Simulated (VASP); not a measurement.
# CsAuBr3: the band gap up a ladder of functionals, part 5 of 5

Aim: the band gap of CsAuBr3 at many levels of theory on one cell, with the cost of each. The start is a computed cell from the Materials Project.

VASP 6.6.1, plane waves and PAW; the level of theory is named at each step.

So far, least gap on mesh and path (eV): step 2 (bands, level LDA, k 3×3×3) 0.626; step 3 (bands, level r2SCAN, k 3×3×3) 0.679; step 5 (bands, level BLYP, k 3×3×3) 0.619; step 7 (bands, level HSE06, k 3×3×3) 1.07; step 8 (bands, level LDA + SOC) 0.599.

## (9) Bands with TB-mBJ + SOC

This step: TB-mBJ, spin-orbit coupling; plane waves and PAW (Cs_sv, Au, Br) (VASP 6.6.1).

The input, INCAR:

```
SYSTEM = CsAuBr3
PREC = Accurate
ENCUT = 400
EDIFF = 1E-06
NELM = 150
ISMEAR = 0
SIGMA = 0.02
LREAL = .FALSE.
ALGO = Normal
METAGGA = MBJ
LASPH = .TRUE.
LNONCOLLINEAR = .TRUE.
MAGMOM = 0 0 0 0 0 0 0 0 0 0 0 0 0 0 0 0 0 0 0 0 0 0 0 0 0 0 0 0 0 0
NBANDS = 102
GGA_COMPAT = .FALSE.
LSORBIT = .TRUE.
LMAXMIX = 4
LORBIT = 11
LWAVE = .FALSE.
LCHARG = .FALSE.
KPAR = 2
NCORE = 4
```

The input, POSCAR:

```
CsAuBr3
1.0
   -3.9050657301      3.9050657301      5.7306000995
    3.9050657301     -3.9050657301      5.7306000995
    3.9050657301      3.9050657301     -5.7306000995
Cs Au Br
2 2 6
Direct
    0.2500000000      0.7500000000      0.5000000000
    0.7500000000      0.2500000000      0.5000000000
    0.0000000000      0.0000000000      0.0000000000
    0.5000000000      0.5000000000      0.0000000000
    0.2869080200      0.2869080200      0.0000000000
    0.2254450000      0.7745550000      0.0000000000
    0.7130919800      0.7130919800      0.0000000000
    0.2254450000      0.2254450000      0.4508900000
    0.7745550000      0.2254450000      0.0000000000
    0.7745550000      0.7745550000      0.5491100000
```

The input, KPOINTS:

```
Automatic mesh
0
Gamma
3 3 3
0 0 0
```

The input, KPOINTS_OPT:

```
Line mode
12
Line-mode
Reciprocal
  0.00000000   0.00000000   0.00000000 GAMMA
  0.00000000   0.00000000   0.50000000 X

  0.00000000   0.00000000   0.50000000 X
 -0.23218090   0.23218090   0.50000000 Y

 -0.23218090   0.23218090   0.50000000 Y
 -0.36609045   0.36609045   0.36609045 S

 -0.36609045   0.36609045   0.36609045 S
  0.00000000   0.00000000   0.00000000 GAMMA

  0.00000000   0.00000000   0.00000000 GAMMA
  0.50000000   0.50000000  -0.50000000 Z

  0.50000000   0.50000000  -0.50000000 Z
  0.36609045   0.63390955  -0.36609045 S1

  0.36609045   0.63390955  -0.36609045 S1
  0.00000000   0.50000000   0.00000000 N

  0.00000000   0.50000000   0.00000000 N
  0.25000000   0.25000000   0.25000000 P

  0.25000000   0.25000000   0.25000000 P
  0.50000000   0.50000000  -0.23218090 Y1

  0.50000000   0.50000000  -0.23218090 Y1
  0.50000000   0.50000000  -0.50000000 Z

  0.00000000   0.00000000   0.50000000 X
  0.25000000   0.25000000   0.25000000 P
```

PAW data sets: Cs_sv, Au and Br (PBE family, release 64).

Launch:

```bash
mpirun -np 8 vasp_ncl
```

What it wrote:

```text
[... set-up lines as in an earlier step ...]
 entering main loop
       N       E                     dE             d eps       ncg     rms          rms(c)
DAV:   1     0.414124320907E+04    0.41412E+04   -0.30151E+04  1224   0.111E+03
DAV:   2     0.363273157827E+04   -0.50851E+03   -0.49335E+03  1528   0.233E+02
DAV:   3     0.358707749040E+04   -0.45654E+02   -0.45300E+02  1416   0.759E+01
DAV:   4     0.358628765491E+04   -0.78984E+00   -0.78677E+00  1456   0.109E+01
[...]
DAV:  42     0.358529956336E+04   -0.28506E+02   -0.17002E+02  2368   0.133E+02    0.289E+02
DAV:  43     0.361622625874E+04    0.30927E+02   -0.11578E+02  2210   0.145E+02    0.233E+02
DAV:  44    -0.108572245877E+08   -0.10861E+08   -0.10837E+08  1972   0.444E+04BRMIX: very serious problems
 the old and the new charge density differ
 old charge density:    82.00000 new   82.13108
BRMIX: very serious problems
 the old and the new charge density differ
 old charge density:    82.00000 new   82.13108
    0.771E+03
DAV:  45     0.506760590493E+04    0.10862E+08   -0.36222E+04  2448   0.299E+03BRMIX: very serious problems
 the old and the new charge density differ
 old charge density:    82.13108 new   82.00461
BRMIX: very serious problems
 the old and the new charge density differ
 old charge density:    82.13108 new   82.00461
    0.884E+02
DAV:  46     0.461140417218E+04   -0.45620E+03   -0.12373E+04  2408   0.128E+03BRMIX: very serious problems
 the old and the new charge density differ
 old charge density:    82.00461 new   81.99985
BRMIX: very serious problems
 the old and the new charge density differ
 old charge density:    82.00461 new   81.99985
    0.818E+02
DAV:  47     0.466188091484E+04    0.50477E+02   -0.10656E+04  2448   0.243E+03BRMIX: very serious problems
 the old and the new charge density differ
 old charge density:    81.99985 new   81.99822
BRMIX: very serious problems
 the old and the new charge density differ
 old charge density:    81.99985 new   81.99822
    0.560E+02
DAV:  48    -0.302785313480E+05   -0.34940E+05   -0.36150E+05  2100   0.112E+04BRMIX: very serious problems
 the old and the new charge density differ
 old charge density:    81.99822 new   82.00210
BRMIX: very serious problems
 the old and the new charge density differ
 old charge density:    81.99822 new   82.00210
    0.435E+03
DAV:  49    -0.229358517636E+05    0.73427E+04   -0.33456E+05  2106   0.217E+04BRMIX: very serious problems
 the old and the new charge density differ
 old charge density:    82.00210 new   82.00113
BRMIX: very serious problems
 the old and the new charge density differ
 old charge density:    82.00210 new   82.00113
    0.811E+03
DAV:  50    -0.236184597237E+05   -0.68261E+03   -0.26966E+05  2448   0.775E+03BRMIX: very serious problems
 the old and the new charge density differ
 old charge density:    82.00113 new   81.99905
BRMIX: very serious problems
 the old and the new charge density differ
 old charge density:    82.00113 new   81.99905
    0.409E+03
DAV:  51     0.542031598945E+04    0.29039E+05   -0.35343E+04  2448   0.363E+03    0.969E+02
DAV:  52     0.468211918290E+04   -0.73820E+03   -0.14468E+04  2412   0.196E+03    0.734E+02
DAV:  53     0.471341509782E+04    0.31296E+02   -0.50462E+03  1632   0.312E+03    0.664E+02
DAV:  54     0.432709341729E+04   -0.38632E+03   -0.45947E+03  2408   0.137E+03    0.448E+02
[...]
DAV: 148     0.322829543762E+04   -0.88838E+03   -0.12321E+04  2272   0.150E+03    0.254E+03
DAV: 149     0.433149129064E+04    0.11032E+04   -0.55462E+03  1710   0.773E+02    0.488E+02
DAV: 150     0.432506409968E+04   -0.64272E+01   -0.20827E+03  2248   0.575E+02
 [... a notice as in an earlier step ...]

   1 F= 0.43250641E+04 E0= 0.43250651E+04  d E =-.190083E-02  mag=    -0.0000     0.0000    -0.0000
 Start KPOINTS_OPT (optional k-point list driver)
k-point batch [1-6\132]
       N       E                     dE             ncg
DAV:   1     0.851102635991E+04    0.77636E+04     2448
DAV:   2     0.274333610713E+04   -0.57677E+04     2448
DAV:   3     0.123195093887E+04   -0.15114E+04     2448
DAV:   4     0.841080083408E+03   -0.39087E+03     2448
[...]
DAV:  30     0.668619979694E+03   -0.33963E-05     1264
DAV:  31     0.668619977889E+03   -0.18050E-05     1176
DAV:  32     0.668619976906E+03   -0.98290E-06     1152
[...]
k-point batch [127-132\132]
       N       E                     dE             ncg
DAV:   1     0.838716290847E+04    0.57340E+03     2448
DAV:   2     0.270214501692E+04   -0.56850E+04     2448
DAV:   3     0.122026963013E+04   -0.14819E+04     2448
DAV:   4     0.836488476726E+03   -0.38378E+03     2448
[...]
DAV:  30     0.668761207694E+03   -0.28907E-05     1288
DAV:  31     0.668761206190E+03   -0.15042E-05     1224
DAV:  32     0.668761205387E+03   -0.80289E-06     1176
```

Run time: 50 min. Hardware: 8 MPI ranks of Intel Xeon 6975P-C (Granite Rapids), shared host; peak memory 4.1 GiB.

OUTCAR, selected parts (step 9):

```text
 k-point     1 :       0.0000    0.0000    0.0000
  band No.  band energies     occupation
    ...
     79      13.4467      1.00000
     80      13.8824      1.00000
     81      14.2771      1.00000
     82      14.4415      1.00000
     83      14.4920      1.00000
     84      14.9791      0.00000
     85      15.5600      0.00000
     86      16.1548      0.00000
     87      16.4861      0.00000
     88      17.2213      0.00000
    ...

  Total      428.0724485    428.0724485    294.5474758      0.0000000      0.0000000      0.0000000
  in kB     1962.0545072   1962.0545072   1350.0476484      0.0000000      0.0000000      0.0000000
  external PRESSURE =    1758.0522210 kB  Pullay stress =       0.0000000 kB

 POSITION                                       TOTAL-FORCE (eV/Angst)
 -----------------------------------------------------------------------------------
      3.90507      0.00000      2.86530        -0.000000      0.000000     -0.000000
      0.00000      3.90507      2.86530        -0.000000     -0.000000     -0.000000
      0.00000      0.00000      0.00000        -0.000000      0.000000     -0.000000
      0.00000      0.00000      5.73060        -0.000000      0.000000     -0.000000
      0.00000      0.00000      3.28831        -0.000000     -0.000000    -79.826880
      2.14431     -2.14431      5.73060        15.962834    -15.962834     -0.000000
      0.00000      0.00000      8.17289        -0.000000     -0.000000     79.826880
      1.76076      1.76076      0.00000       -15.962834    -15.962834     -0.000000
     -2.14431      2.14431      5.73060       -15.962834     15.962834     -0.000000
      2.14431      2.14431      5.73060        15.962834     15.962834     -0.000000
 -----------------------------------------------------------------------------------
    total drift:                               -0.000000      0.000000      0.000000

  FREE ENERGIE OF THE ION-ELECTRON SYSTEM (eV)
  ---------------------------------------------------
  free  energy   TOTEN  =      4325.0640996785 eV

  energy  without entropy=     4325.0660005045  energy(sigma->0) =     4325.06505009

 Spin-Orbit-Coupling matrix elements
 Ion:    1  E_soc:     -0.1944107
 Ion:    2  E_soc:     -0.1944107
 Ion:    3  E_soc:     -0.2364790
 Ion:    4  E_soc:     -0.5782200
 Ion:    5  E_soc:     -0.0415981
 Ion:    6  E_soc:     -0.0472725
 Ion:    7  E_soc:     -0.0415981
 Ion:    8  E_soc:     -0.0455447
 Ion:    9  E_soc:     -0.0455447
 Ion:   10  E_soc:     -0.0472725

 magnetization (x)
# of ion       s       p       d       tot
------------------------------------------
    1       -0.000   0.000  -0.000  -0.000
    2       -0.000   0.000   0.000  -0.000
    3       -0.000   0.000  -0.000  -0.000
    4        0.000   0.000   0.000   0.000
    5       -0.000   0.000  -0.000   0.000
    6       -0.000   0.000   0.000   0.000
    7       -0.000   0.000   0.000   0.000
    8        0.000  -0.000  -0.000  -0.000
    9       -0.000  -0.000   0.000  -0.000
   10        0.000   0.000  -0.000   0.000
--------------------------------------------------
tot         -0.000   0.000   0.000   0.000

 magnetization (y)
# of ion       s       p       d       tot
------------------------------------------
    1        0.000  -0.000   0.000   0.000
    2        0.000  -0.000   0.000  -0.000
    3        0.000  -0.000  -0.000  -0.000
    4       -0.000   0.000   0.000   0.000
    5        0.000  -0.000   0.000  -0.000
    6       -0.000   0.000  -0.000  -0.000
    7        0.000  -0.000   0.000  -0.000
    8        0.000   0.000   0.000   0.000
    9       -0.000  -0.000  -0.000  -0.000
   10        0.000  -0.000   0.000  -0.000
--------------------------------------------------
tot          0.000  -0.000  -0.000  -0.000

 magnetization (z)
# of ion       s       p       d       tot
------------------------------------------
    1       -0.000   0.000   0.000  -0.000
    2        0.000  -0.000  -0.000   0.000
    3        0.000   0.000   0.000   0.000
    4        0.000   0.000   0.000   0.000
    5        0.000  -0.000   0.000  -0.000
    6        0.000   0.000   0.000   0.000
    7        0.000   0.000   0.000   0.000
    8        0.000   0.000   0.000   0.000
    9        0.000   0.000   0.000   0.000
   10       -0.000   0.000  -0.000  -0.000
--------------------------------------------------
tot          0.000   0.000   0.000   0.000

[... 8 parts as in an earlier step ...]

[... 11 further parts left out ...]
[key lines of the parts left out:]
E-fermi :  14.7676
```

EDIFF was not reached within NELM cycles, so the run counts as unconverged.

## (10) The ladder as a table

This step: ladder of functionals on one cell; plane waves and PAW (VASP 6.6.1).

This step runs nothing: it gathers the runs above.

A gap of 0 means none; cost is the wall time of each run, as given at its step, times its ranks, without the set-up around it. Results by level, by row:

```
    level  gap (eV)  least direct gap (eV)  pressure (GPa)  cost (core minutes)
      LDA     0.626                  0.639           -2.38                 13.5
   r2SCAN     0.679                  0.697           -0.07                 41.6
     BLYP     0.619                  0.634            3.18                 15.7
    HSE06      1.07                  1.097               -                  418
LDA + SOC     0.599                  0.609           -2.42                 68.5
```

## (11) Results

- gap, LDA: 0.626 eV
- gap, r2SCAN: 0.679 eV
- gap, BLYP: 0.619 eV
- gap, HSE06: 1.07 eV
- gap, LDA + SOC: 0.599 eV

In words: For CsAuBr3, without spin-orbit coupling, the functional decides between a gap of 0.619 eV (BLYP) and 1.07 eV (HSE06), while across these levels the cost spans a factor of 31. HSE06 moves the gap by +0.44 eV from LDA, at about 31 times the core time, though on fewer points of the path. Spin-orbit coupling changes the LDA gap by -0.03 eV. Adding the spin-orbit shift of LDA (-0.03 eV) to levels run without it gives estimates of 1.04 eV for HSE06; the shift need not carry over unchanged. All levels use one geometry and one mesh, kept coarse to afford the hybrids, so no gap here is fully converged. Costs come from a shared host, and the hybrids use PRECFOCK = Fast. Not obtained: TB-mBJ, because the run did not converge. Not obtained: TB-mBJ + SOC, because the run did not converge. These are single-particle gaps of a static lattice, without excitons or temperature.

## Mending the failed run

The band run in step 9 didn't reach self-consistency in the 150 steps that NELM allowed. Late in its longest cycle it stood at:

```text
DAV: 148     0.322829543762E+04   -0.88838E+03   -0.12321E+04  2272   0.150E+03    0.254E+03
DAV: 149     0.433149129064E+04    0.11032E+04   -0.55462E+03  1710   0.773E+02    0.488E+02
DAV: 150     0.432506409968E+04   -0.64272E+01   -0.20827E+03  2248   0.575E+02
```

VASP says so:

```text
 -----------------------------------------------------------------------------
|                                                                             |
|           W    W    AA    RRRRR   N    N  II  N    N   GGGG   !!!           |
|           W    W   A  A   R    R  NN   N  II  NN   N  G    G  !!!           |
|           W    W  A    A  R    R  N N  N  II  N N  N  G       !!!           |
|           W WW W  AAAAAA  RRRRR   N  N N  II  N  N N  G  GGG   !            |
|           WW  WW  A    A  R   R   N   NN  II  N   NN  G    G                |
|           W    W  A    A  R    R  N    N  II  N    N   GGGG   !!!           |
|                                                                             |
|     The electronic self-consistency was not achieved in the given           |
|     number of steps (NELM). The forces and other quantities evaluated       |
|     might not be reliable so examine the results carefully. If you find     |
|     spurious results, we suggest increasing NELM, if you were close to      |
|     convergence or switching to a different ALGO or adjusting the           |
|     density mixing parameters otherwise.                                    |
|                                                                             |
 -----------------------------------------------------------------------------
```

The first run and the new tries:

| run | outcome | wall time |
| --- | --- | --- |
| first run | not converged after 150 cycles | 50 min |
| the same settings | stopped with an error | 13 min |
| gentler mixing of the density and more electronic steps | stopped with an error | 35 min |
| the data sets Cs_sv_GW + Au_sv_GW + Br_GW at 520 eV and more electronic steps | stopped with an error | 6.7 min |
| the data sets Cs_sv_GW + Au_sv_GW + Br_sv_GW at 520 eV and more electronic steps | converged after 90 cycles | 2.6 h |

The first run was on 8 MPI ranks of Intel Xeon 6975P-C (Granite Rapids), shared host. The new runs used another build of VASP 6.6.1, on 32 MPI ranks of AMD EPYC (Zen 4) in a virtual machine, shared host. The input that worked differs from the first in these lines:

```diff
-ENCUT = 400
+ENCUT = 520
-NELM = 150
+NELM = 300
-NBANDS = 102
```

Started by `mpirun -np 32 vasp_ncl`, it ends with:

```text
DAV:  88     0.359003785537E+04   -0.39242E-05   -0.10421E-07  1992   0.258E-02    0.222E-03
DAV:  89     0.359003785716E+04    0.17824E-05   -0.10042E-07  1992   0.243E-02    0.276E-03
DAV:  90     0.359003785681E+04   -0.34747E-06   -0.14401E-07  2000   0.252E-02
   1 F= 0.35900379E+04 E0= 0.35900379E+04  d E =0.000000E+00  mag=    -0.0000     0.0000     0.0000
```

Among its results: gap 0.525 eV. The run that converged has the data sets Cs_sv_GW, Au_sv_GW and Br_sv_GW in place of Cs_sv, Au and Br. Gentler mixing on the first data sets didn't help. The new run's energies have another zero than those of runs on the first data sets. A cycle that is hard to converge can have several self-consistent states close together, and this doesn't show that it found the lowest.

[Lines on the potential files, build, host, timing and source positions are cut from VASP's logs without a mark.]

[Logs are printed without paths, hosts, clocks, repeated set-up lines and the standing remarks that a program may print on its own settings, such as how far it seeks lower states.]

[Hosts, paths, dates, database ids (printed as entryN), source tags and the programs' standing remarks are cut or masked in the printed files.]

[In band tables of VASP the shares of atoms and orbitals are scaled to a sum of 1 inside the atoms' spheres.]
